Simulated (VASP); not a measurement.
# Ir36Cl (Cl/Ir(111)) in VASP: single point with PBE

Aim: the single point of Ir36Cl (Cl/Ir(111)) with PBE.

Program: VASP 6.6.1. These are calculated values, not measurements. Logs are shortened: lines on timing, memory, paths and dates and some standing lists are left out, and cuts for length are marked.

## (1) The cell of the first run

The cell holds a slab with vacuum, 37 atoms: a = 8.146 Å, b = 8.146 Å, c = 26.586 Å, α = 90.00°, β = 90.00°, γ = 60.00°.

## (2) Single point, PBE

The input, INCAR:

```
PREC = Accurate
ENCUT = 520
EDIFF = 1E-6
ISMEAR = -1
SIGMA = 0.1
LREAL = Auto
LASPH = True
NELM = 80
ALGO = Normal
ISIF = 2
LWAVE = False
LCHARG = False
LDIPOL = True
IDIPOL = 3
DIPOL = 0.5 0.5 0.469
GGA = PE
NBANDS = 190
KPAR = 4
```

The input, KPOINTS:

```
Automatic mesh
0
Gamma
  4 4 1
```

The input, POSCAR:

```
Ir36Cl
1.0
    8.1458701194      0.0000000000      0.0000000000
    4.0729350597      7.0545304593      0.0000000000
    0.0000000000      0.0000000000     26.5864129145
Ir Cl
36 1
Direct
    0.0000000000      0.0000000000      0.3385187776
    0.1111111111      0.1111111111      0.4219081781
    0.2219871499      0.2219871499      0.5050153360
   -0.0036507404     -0.0036507404      0.5889897304
    0.0000000000      0.3333333333      0.3385187776
    0.1111111111      0.4444444444      0.4219081781
    0.2221600431      0.5555866451      0.5049377370
   -0.0036507404      0.3406348141      0.5889897304
    0.0000000000      0.6666666667      0.3385187776
    0.1111111111      0.7777777778      0.4219081781
    0.2219871499      0.8893590335      0.5050153360
    0.0006960858      0.6663186237      0.5879578494
    0.3333333333      0.0000000000      0.3385187776
    0.4444444444      0.1111111111      0.4219081781
    0.5555866451      0.2221600431      0.5049377370
    0.3406348141     -0.0036507404      0.5889897304
    0.3333333333      0.3333333333      0.3385187776
    0.4444444444      0.4444444444      0.4219081781
    0.5555866451      0.5555866451      0.5049377370
    0.3350700154      0.3350700154      0.5876725435
    0.3333333333      0.6666666667      0.3385187776
    0.4444444444      0.7777777778      0.4219081781
    0.5526906338      0.8903213497      0.5061380752
    0.3350700154      0.6631933026      0.5876725435
    0.6666666667      0.0000000000      0.3385187776
    0.7777777778      0.1111111111      0.4219081781
    0.8893590335      0.2219871499      0.5050153360
    0.6663186237      0.0006960858      0.5879578494
    0.6666666667      0.3333333333      0.3385187776
    0.7777777778      0.4444444444      0.4219081781
    0.8903213497      0.5526906338      0.5061380752
    0.6631933026      0.3350700154      0.5876725435
    0.6666666667      0.6666666667      0.3385187776
    0.7777777778      0.7777777778      0.4219081781
    0.8903213497      0.8903213497      0.5061380752
    0.6663186237      0.6663186237      0.5879578494
    0.1111111111      0.1111111111      0.6613751617
```

Potentials or basis: VASP PAW PBE potentials, release 64 (Ir, Cl).

Launch:

```
$ cat potpaw_PBE.64/Ir/POTCAR potpaw_PBE.64/Cl/POTCAR > POTCAR
$ mpirun -np 4 vasp_std > vasp.out
```

OUTCAR:

```text
PREC = Accurate
   ENCUT = 520
   EDIFF = 1E-6
   ISMEAR = -1
   LREAL = Auto
   LASPH = True
   NELM = 80
   ISIF = 2
   GGA = PE

 ion  position               nearest neighbor table
   1  0.000  0.000  0.339-   5 2.72   9 2.72  21 2.72  29 2.72  25 2.72  13 2.72  10 2.72  26 2.72
                             2 2.72
   2  0.111  0.111  0.422-  11 2.71   3 2.71  27 2.71   6 2.72  22 2.72  30 2.72  10 2.72  14 2.72
                            26 2.72   5 2.72  13 2.72   1 2.72
   3  0.222  0.222  0.505-  23 2.70  31 2.70   2 2.71  11 2.71  27 2.71   6 2.71  14 2.71  20 2.72
                             7 2.72  15 2.72  16 2.74   8 2.74
   4  0.996  0.996  0.589-  37 2.52  35 2.66  12 2.67  28 2.67  32 2.74  24 2.74  27 2.74  11 2.74
                             8 2.80  16 2.80
   5  0.000  0.333  0.339-   1 2.72  13 2.72  17 2.72  29 2.72  33 2.72   2 2.72  30 2.72   6 2.72
                             9 2.72
   6  0.111  0.444  0.422-   7 2.71   3 2.71   2 2.72  14 2.72  18 2.72  30 2.72  34 2.72  17 2.72
                             5 2.72  10 2.72   9 2.72  31 2.73
   7  0.222  0.556  0.505-  20 2.69  24 2.69  12 2.70  10 2.71   6 2.71  18 2.71  35 2.72  31 2.72
                            15 2.72  19 2.72   3 2.72  11 2.72
   8  0.996  0.341  0.589-  37 2.52  31 2.66  12 2.67  36 2.67  32 2.74  20 2.74   3 2.74  27 2.74
                             4 2.80  16 2.80
   9  0.000  0.667  0.339-   1 2.72  25 2.72  21 2.72  33 2.72  17 2.72  10 2.72  34 2.72   5 2.72
[... 40 lines left out ...]
                            18 2.72
  30  0.778  0.444  0.422-  19 2.71  27 2.71  26 2.72   2 2.72   6 2.72  29 2.72   5 2.72  22 2.72
                            34 2.72  18 2.72  33 2.72  31 2.73
  31  0.890  0.553  0.506-   8 2.66  12 2.69  36 2.69  27 2.70   3 2.70  19 2.72   7 2.72  30 2.73
                             6 2.73  34 2.75  35 2.75  23 2.75
  32  0.663  0.335  0.588-  24 2.67  20 2.67  19 2.69  15 2.69  36 2.71  28 2.71  27 2.72   8 2.74
                             4 2.74
  33  0.667  0.667  0.339-  25 2.72   9 2.72  13 2.72   5 2.72  34 2.72  29 2.72  21 2.72  30 2.72
                            22 2.72
  34  0.778  0.778  0.422-  26 2.72  10 2.72  14 2.72   6 2.72  25 2.72  33 2.72   9 2.72  30 2.72
                            22 2.72  35 2.75  31 2.75  23 2.75
  35  0.890  0.890  0.506-   4 2.66  12 2.69  28 2.69  27 2.70  11 2.70   7 2.72  15 2.72  26 2.73
                            10 2.73  34 2.75  31 2.75  23 2.75
  36  0.666  0.666  0.588-  16 2.67   8 2.67  23 2.69  31 2.69  19 2.70  32 2.71  24 2.71  28 2.72
                            12 2.72
  37  0.111  0.111  0.661-   8 2.52   4 2.52  16 2.52

  LATTYP: Found a hexagonal cell.
 ALAT       =     8.1458701194
 C/A-ratio  =     3.2637904269

  Lattice vectors:

 A1 = (  -4.0729350597,  -7.0545304593,   0.0000000000)
 A2 = (   8.1458701194,   0.0000000000,   0.0000000000)
 A3 = (   0.0000000000,   0.0000000000,  26.5864129145)

Analysis of symmetry for initial positions (statically):
=====================================================================
 Subroutine PRICEL returns:
 Original cell was already a primitive cell.

 Routine SETGRP: Setting up the symmetry group for a
 hexagonal supercell.

 Subroutine GETGRP returns: Found  6 space group operations
 (whereof  2 operations were pure point group operations)
 out of a pool of 24 trial point group operations.

The static configuration has the point symmetry C_1h.
 The point group associated with its full space group is C_3v.

Analysis of symmetry for dynamics (positions and initial velocities):
=====================================================================
 Subroutine PRICEL returns:
 Original cell was already a primitive cell.

 Routine SETGRP: Setting up the symmetry group for a
 hexagonal supercell.

 Subroutine GETGRP returns: Found  6 space group operations
 (whereof  2 operations were pure point group operations)
 out of a pool of 24 trial point group operations.

The dynamic configuration has the point symmetry C_1h.
 The point group associated with its full space group is C_3v.

 Subroutine INISYM returns: Found  6 space group operations
 (whereof  2 operations are pure point group operations),
 and found     1 'primitive' translations

----------------------------------------------------------------------------------------

                                     Primitive cell

  volume of cell :    1527.7959

  direct lattice vectors                    reciprocal lattice vectors
     8.145870119  0.000000000  0.000000000     0.122761594 -0.070876439  0.000000000
     4.072935060  7.054530459  0.000000000     0.000000000  0.141752879  0.000000000
     0.000000000  0.000000000 26.586412914     0.000000000  0.000000000  0.037613198

  length of vectors
     8.145870119  8.145870119 26.586412914     0.141752879  0.141752879  0.037613198

  position of ions in fractional coordinates (direct lattice)
     0.000000000  0.000000000  0.338518778
     0.111111111  0.111111111  0.421908178
     0.221987150  0.221987150  0.505015336
     0.996349260  0.996349260  0.588989730
     0.000000000  0.333333333  0.338518778
     0.111111111  0.444444444  0.421908178
[... 29 lines left out ...]
     0.666318624  0.666318624  0.587957849
     0.111111111  0.111111111  0.661375162

  ion indices of the primitive-cell ions
   primitive index   ion index
                 1           1
                 2           2
                 3           3
                 4           4
                 5           5
                 6           6
[... 29 lines left out ...]
                36          36
                37          37

----------------------------------------------------------------------------------------

 KPOINTS: Automatic mesh

Automatic generation of k-mesh.
 Grid dimensions read from file:
 generate k-points for:    4    4    1

 Generating k-lattice:

  Cartesian coordinates                     Fractional coordinates (reciprocal lattice)
     0.030690398 -0.017719110  0.000000000     0.250000000  0.000000000  0.000000000
     0.000000000  0.035438220  0.000000000     0.000000000  0.250000000  0.000000000
     0.000000000  0.000000000  0.037613198     0.000000000  0.000000000  1.000000000

  Length of vectors
     0.035438220  0.035438220  0.037613198

  Shift w.r.t. Gamma in fractional coordinates (k-lattice)
     0.000000000  0.000000000  0.000000000

 Subroutine IBZKPT returns following result:
 ===========================================

 Found      4 irreducible k-points:

 Following reciprocal coordinates:
            Coordinates               Weight
  0.000000  0.000000  0.000000      1.000000
  0.250000  0.000000  0.000000      6.000000
  0.500000  0.000000  0.000000      3.000000
  0.500000  0.250000  0.000000      6.000000
   k-points           NKPTS =      4   k-points in BZ     NKDIM =      4   number of bands    NBANDS=    190
   number of dos      NEDOS =    301   number of ions     NIONS =     37
   total plane-waves  NPLWV = 819200
   dimension x,y,z NGX =    64 NGY =   64 NGZ =  200
   dimension x,y,z NGXF=   128 NGYF=  128 NGZF=  400
   ions per type =              36   1
   NGX,Y,Z   is equivalent  to a cutoff of  13.06, 13.06, 12.51 a.u.
   NGXF,Y,Z  is equivalent  to a cutoff of  26.12, 26.12, 25.01 a.u.
 SYSTEM =  unknown system
   PREC   = accura    normal or accurate (medium, high low for compatibility)
   ISTART =      0    job   : 0-new  1-cont  2-samecut
   ICHARG =      2    charge: 1-file 2-atom 10-const
   ISPIN  =      1    spin polarized calculation?
   LNONCOLLINEAR =      F non collinear calculations
   LSORBIT =      F    spin-orbit coupling
   LASPH  =      T    aspherical Exc in radial PAW
   ENCUT  =  520.0 eV  38.22 Ry    6.18 a.u.  15.15 15.15 49.43*2*pi/ulx,y,z
   NELM   =     80;   NELMIN=  2; NELMDL= -5     # of ELM steps
   EDIFF  = 0.1E-05   stopping-criterion for ELM
   LREAL  =      T    real-space projection
   EDIFFG = 0.1E-04   stopping-criterion for IOM
   NSW    =      0    number of steps for IOM
   IBRION =     -1    ionic relax: 0-MD 1-quasi-New 2-CG
   NFREE  =      0    steps in history (QN), initial steepest desc. (CG)
   ISIF   =      2    stress and relaxation
   ISYM   =      2    0-nonsym 1-usesym 2-fastsym
   POTIM  = 0.5000    time-step for ionic-motion
   TEBEG  =    0.0;   TEEND  =   0.0 temperature during run
   PSTRESS=    0.0 pullay stress
   NELECT =     331.0000    total number of electrons
   NUPDOWN=      -1.0000    fix difference up-down
   EMIN   =  10.00;   EMAX   =-10.00  energy-range for DOS
   EFERMI =   0.00;   METHOD = LEGACY
   ISMEAR =    -1;   SIGMA  =   0.10  broadening in eV -4-tet -1-fermi 0-gaus
   EFERMI_NEDOS =   21; number of points for ismear=-14 and -15
   IALGO  =     38    algorithm
   IMIX   =      4    mixing-type and parameters
     AMIX     =   0.40;   BMIX     =  1.00
     AMIX_MAG =   1.60;   BMIX_MAG =  1.00
  volume/ion in A,a.u.               =      41.29       278.65
  Fermi-wavevector in a.u.,A,eV,Ry     =   0.983246  1.858066 13.153753  0.966774
  Thomas-Fermi vector in A             =   2.114390
   LORBIT       =      0    0 simple, 1 ext, 2 COOP (PROOUT), +10 PAW based schemes
   GGA     = PE    functional components
   LHFCALC =     F    Hartree Fock is set to
   AEXX    =    0.0000 exact exchange contribution
   IVDW    =     0    specifies the selected vdW correction
   LEPSILON=     F    determine dielectric tensor
   LRPA    =     F    only Hartree local field effects (RPA)
 non-spin polarized calculation
  energy-cutoff  :      520.00
  volume of cell :     1527.80
 maximum number of plane-waves:     41157
 NGX is ok and might be reduce to    64
   NGX = 31   NGY = 31   NGZ = 99

 dipolmoment           0.000000      0.000000      0.696152 electrons x Angstroem

 number of electron     331.0000004 magnetization

 dipolmoment           0.000000      0.000000     -0.103290 electrons x Angstroem

 Free energy of the ion-electron system (eV)
  ---------------------------------------------------
  ext. energy  EPLUGINS =         0.00000000
  ---------------------------------------------------
  free energy    TOTEN  =      -306.50906509 eV

  energy without entropy =     -305.26778054  energy(sigma->0) =     -305.88842282

 E-fermi :  -0.0105     XC(G=0):  -5.5284

 val. band max:       -0.0223387316   @ k =   0.0000   0.0000   0.0000
 cond. band min:       0.0150699376   @ k =   0.2500   0.0000   0.0000
 fundamental gap:      0.0374086692
 Fermi energy:        -0.0105207948

 k-point     1 :       0.0000    0.0000    0.0000
  band No.  band energies     occupation
      1     -16.6177      2.00000
      2     -10.5001      2.00000
      3      -9.0503      2.00000
      4      -7.9335      2.00000
      5      -7.8104      2.00000
      6      -7.8104      2.00000
[... 709 lines left out ...]
    176       0.5283      0.00910
    177       0.5539      0.00705
 [bands above 177 left out]

------------------------ aborting loop because EDIFF is reached ----------------------------------------

 vacuum level on the upper side and lower side of the slab       (xc-potential included)        -0.252         0.067

  FORCE on cell =-STRESS in cart. coord.  units (eV):
  Direction    XX          YY          ZZ          XY          YZ          ZX
  --------------------------------------------------------------------------------------
  -------------------------------------------------------------------------------------
  Total       -7.8752823     -7.8752823     -0.8873729     -0.0000000      0.0000000      0.0000000
  in kB       -8.2586939     -8.2586939     -0.9305751     -0.0000000      0.0000000      0.0000000
  external PRESSURE =      -5.8159877 kB  Pullay stress =       0.0000000 kB

 VOLUME and BASIS-vectors are now :
 -----------------------------------------------------------------------------
  energy-cutoff  :      520.00
  volume of cell :     1527.80
      direct lattice vectors                 reciprocal lattice vectors
     8.145870119  0.000000000  0.000000000     0.122761594 -0.070876439  0.000000000
     4.072935060  7.054530459  0.000000000     0.000000000  0.141752879  0.000000000
     0.000000000  0.000000000 26.586412914     0.000000000  0.000000000  0.037613198

 POSITION                                       TOTAL-FORCE (eV/Angst)
 -----------------------------------------------------------------------------------
      0.00000      0.00000      9.00000         0.026490      0.015294      0.071377
      1.35765      0.78384     11.21703         0.000000      0.000000     -0.204747
      2.71242      1.56602     13.42655        -0.003426     -0.001978      0.005375
     12.17420      7.02878     15.65912        -0.013210     -0.007627      0.041380
      1.35765      2.35151      9.00000         0.000000     -0.030588      0.071377
      2.71529      3.13535     11.21703        -0.068259      0.127262     -0.096632
[... 29 lines left out ...]
      8.14162      4.70057     15.63169        -0.015476     -0.008935      0.033452
      1.35765      0.78384     17.58359         0.000000      0.000000     -0.010056
 -----------------------------------------------------------------------------------
    total drift:                               -0.000005     -0.000003      0.001069

  FREE ENERGIE OF THE ION-ELECTRON SYSTEM (eV)
  ---------------------------------------------------
  free  energy   TOTEN  =      -306.5090650932 eV

  energy  without entropy=     -305.2677805371  energy(sigma->0) =     -305.88842282

 vacuum level on the upper side and lower side of the slab         5.085         5.411
```

Wall time 36 min (4 MPI ranks of Intel Xeon Platinum 8559C (Emerald Rapids), shared host); peak memory 2.1 GiB.

Results:

* Free energy: -306.5091 eV
* Largest force: 0.251 eV/Å

Forces in eV/Å, atoms in the order of the input:
```
Ir   0.026  0.015  0.071
Ir   0.000  0.000 -0.205
Ir  -0.003 -0.002  0.005
Ir  -0.013 -0.008  0.041
Ir   0.000 -0.031  0.071
Ir  -0.068  0.127 -0.097
Ir   0.001 -0.001  0.002
Ir   0.000  0.015  0.041
Ir   0.096 -0.055  0.147
Ir  -0.144 -0.005 -0.097
Ir   0.000  0.004  0.005
Ir   0.015 -0.009  0.033
Ir  -0.026  0.015  0.071
Ir   0.076 -0.123 -0.097
Ir   0.000  0.001  0.002
Ir   0.013 -0.008  0.041
Ir   0.002  0.001  0.078
Ir   0.000  0.000 -0.191
Ir  -0.001 -0.001  0.002
Ir  -0.012 -0.007  0.037
Ir   0.000 -0.002  0.078
Ir   0.144 -0.005 -0.097
Ir   0.005 -0.003 -0.004
Ir   0.000  0.014  0.037
Ir   0.000  0.111  0.147
Ir  -0.076 -0.123 -0.097
Ir   0.003 -0.002  0.005
Ir   0.000  0.018  0.033
Ir  -0.002  0.001  0.078
Ir   0.068  0.127 -0.097
Ir   0.000  0.006 -0.004
Ir   0.012 -0.007  0.037
Ir  -0.096 -0.055  0.147
Ir   0.000  0.000 -0.251
Ir  -0.005 -0.003 -0.004
Ir  -0.015 -0.009  0.033
Cl   0.000  0.000 -0.010
```

Levels at points of the mesh, in eV from the Fermi level:
| k point | band 160 | band 161 | band 162 | band 163 | band 164 | band 165 | band 166 | band 167 | band 168 | band 169 |
| --- | --- | --- | --- | --- | --- | --- | --- | --- | --- | --- |
| (0.00, 0.00, 0.00) | -0.29 | -0.27 | -0.25 | -0.25 | -0.16 | -0.16 | -0.11 | -0.02 | -0.02 | -0.02 |
| (0.50, 0.00, 0.00) | -0.37 | -0.30 | -0.27 | -0.25 | -0.14 | 0.04 | 0.05 | 0.09 | 0.10 | 0.11 |

Caveat: spin-orbit coupling is left out, which moves the levels of the heavy elements; an odd number of electrons without spin polarisation forces a metal; a magnetic or distorted state may lie lower.

A closer look at the VASP input:

There is a warning in the output of the VASP run above:

```
Your highest band is occupied at some k-points! Unless you are
performing a calculation for an insulator or semiconductor, without
unoccupied bands, you have included TOO FEW BANDS!! Please increase
the parameter NBANDS in file INCAR to ensure that the highest band
is unoccupied at all k-points. It is always recommended to include
a few unoccupied bands to accelerate the convergence of
molecular-dynamics runs (even for insulators or semiconductors),
since the presence of unoccupied bands improves wavefunction
prediction and helps to suppress 'band-crossings'.
```

With 190 bands the highest one wasn't always empty. A run without an empty band can't tell whether further states should be occupied, and if they should, its results are off.

So the calculation was run again with this line in the INCAR, all else as before:

```
NBANDS = 266
```

The warning no longer appears.

|  | first run | second run |
| --- | --- | --- |
| energy per atom, σ → 0 (eV) | -8.2673 | -8.2672 |
| largest force on an atom (eV/Å) | 0.251 | 0.251 |

Here the values hardly move, which could only be known by checking.

Both runs used VASP 6.6.1, the later one in a build with local bug fixes. The second took 146 min on one core of an Intel Xeon 6975P-C, on a shared host.
